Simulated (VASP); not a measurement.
Write the native input for VASP 6.6.1 that does the following.

```
Task                   : single point
Functional             : PBE
Potentials or basis    : VASP PAW PBE potentials, release 64 (Nb_sv, B)
Cutoff                 : 520 eV
k mesh                 : 5 × 5 × 7
Occupations            : gaussian, width 0.15 eV
Spin                   : no spin polarisation
Further INCAR settings : PREC = Normal; LREAL = Auto; ALGO = Fast; EDIFF = 1e-05
```

The structure of Nb3B5 lies in POSCAR:

```
Nb3B5
1.0
    5.4058260000      0.0000000000      0.0000000000
   -2.7029130000      4.6815830000      0.0000000000
    0.0000000000      0.0000000000      3.2134200000
Nb B
3 5
Direct
    0.0000000000      0.6753220000      0.0000000000
    0.3246780000      0.3246780000      0.0000000000
    0.6753220000      0.0000000000      0.0000000000
    0.6666670000      0.3333330000      0.5000000000
    0.3333330000      0.6666670000      0.5000000000
    0.0000000000      0.3447180000      0.5000000000
    0.3447180000      0.0000000000      0.5000000000
    0.6552820000      0.6552820000      0.5000000000
```

The cell was built by a generator and needn't be a form met in nature.

The input as run:

INCAR

```
SYSTEM = Nb3B5
  PREC = Normal
  ENCUT = 520
  EDIFF = 1E-5
  ISMEAR = 0
  SIGMA = 0.15
  LREAL = Auto
  LASPH = .True.
  NELM = 80
  ALGO = Fast
  ISIF = 2
  LWAVE = .False.
  LCHARG = .False.
  GGA = PE
```

KPOINTS

```
Automatic mesh
0
Gamma
  5 5 7
  0 0 0
```

Potentials or basis: VASP PAW PBE potentials, release 64 (Nb_sv, B).

Run with:

```console
$ cat potpaw_PBE.64/Nb_sv/POTCAR potpaw_PBE.64/B/POTCAR > POTCAR
$ mpirun -np 1 vasp_std > vasp.out
```

It gave:

| Property | Result |
| --- | --- |
| Pressure | 0.0 GPa |
| Largest force | 0.078 eV/Å |
| Band gap on the k mesh | none (metal or under the smearing width) |

Run time: 80 s on 1 thread of AMD EPYC 7R13 Processor (Zen 3), with other jobs on the host, peak memory 0.13 GiB.

Follow-up:

The output of the VASP run above holds a warning:

```
You have a (more or less) 'small supercell' and for smaller cells
it is recommended to use the reciprocal-space projection scheme!
The real-space optimization is not efficient for small cells and it
is also less accurate ...
Therefore, set LREAL=.FALSE. in the INCAR file.
```

LREAL = Auto evaluates the projectors on a real-space grid. That approximation is meant to save time in large cells, and LREAL = .FALSE. avoids its error.

The run was repeated with this line in the INCAR, and nothing else changed:

```
LREAL = .FALSE.
```

The warning no longer appears.

|  | first run | second run |
| --- | --- | --- |
| largest force on an atom (eV/Å) | 0.078 | 0.072 |

Here the changes are small in absolute terms, which could only be known by checking.

Both runs used VASP 6.6.1, the later one in a build with local bug fixes. The second took 39 s on one core of an Intel Xeon 6975P-C, on a shared host.
